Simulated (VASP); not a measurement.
Write the native input for VASP 6.6.1 that does the following.

* Task: single point
* Functional: LDA
* Potentials or basis: VASP PAW LDA potentials, release 64 (Mg_sv, O)
* Cutoff: 600 eV
* k mesh: 6 × 6 × 6
* Occupations: gaussian, width 0.05 eV
* Spin: no spin polarisation
* Dipole correction: no
* Further INCAR settings: ALGO = Normal; EDIFF = 1e-06; NBANDS = 42

The structure of MgO lies in POSCAR:

```
MgO
1.0
    4.1607146133      0.0000000000      0.0000000000
    0.0000000000     -4.1607146133      0.0000000000
    0.0000000000      0.0000000000     -4.1607146133
Mg O
4 4
Direct
    0.0000000000      1.0000000000      1.0000000000
    0.5000000000      0.5000000000      1.0000000000
    0.5000000000      1.0000000000      0.5000000000
    0.0000000000      0.5000000000      0.5000000000
    0.5000000000      0.0000000000      0.0000000000
    0.0000000000      0.5000000000      0.0000000000
    0.0000000000      0.0000000000      0.5000000000
    0.5000000000      0.5000000000      0.5000000000
```

The input as run:

INCAR

```
SYSTEM = MgO
PREC = Accurate ; ENCUT = 600
EDIFF = 1E-6 ; ISMEAR = 0
SIGMA = 0.05 ; LREAL = .False.
LASPH = .True. ; NELM = 120
ALGO = Normal ; ISIF = 2
LWAVE = .False. ; LCHARG = .False.
GGA = CA ; NBANDS = 42
GGA_COMPAT = .False.
```

KPOINTS

```
regular mesh
0
Gamma
  6 6 6
  0 0 0
```

Potentials or basis: VASP PAW LDA potentials, release 64 (Mg_sv, O).

Command:

```console
$ cat potpaw_LDA.64/Mg_sv/POTCAR potpaw_LDA.64/O/POTCAR > POTCAR
$ mpirun -np 1 vasp_std > vasp.out
```

It gave:

```
Pressure               : 0.2 GPa
Band gap on the k mesh : 5.05 eV
```

Caveat: the cutoff is under 1.25 times the usual one of these potentials, so pressure, stress and relaxed cells hold a basis-set (Pulay) error.

Wall time 50 s on 1 thread of Intel(R) Xeon(R) Platinum 8259CL CPU @ 2.50GHz (Skylake/Cascade Lake), with other jobs on the host, peak memory 0.19 GiB.

Follow-up:

A setting needs another look in the VASP run above. ENCUT = 600 eV leaves little margin over the default cutoff (ENMAX) of the Mg_sv potential. An incomplete basis shows most in the stress, where it acts as a false pressure (Pulay stress), and so also in a relaxed cell. The usual choice for stresses is about 1.3 times the largest ENMAX.

So the calculation was run again with this line in the INCAR, all else as before:

```
ENCUT = 650
```

|  | first run | second run |
| --- | --- | --- |
| pressure (GPa) | 0.24 | -0.13 |
| gap on the k mesh (eV) | 5.05 | 5.05 |

With the change the pressure falls by 0.37 GPa. As far as this setting goes, the second run's values are the better ones. The other settings and the input cell are as before, and weren't tested.

Both runs used VASP 6.6.1, the later one in a build with local bug fixes that don't change this comparison. The second took 31 s on one core of an Intel Xeon 6975P-C, on a shared host.
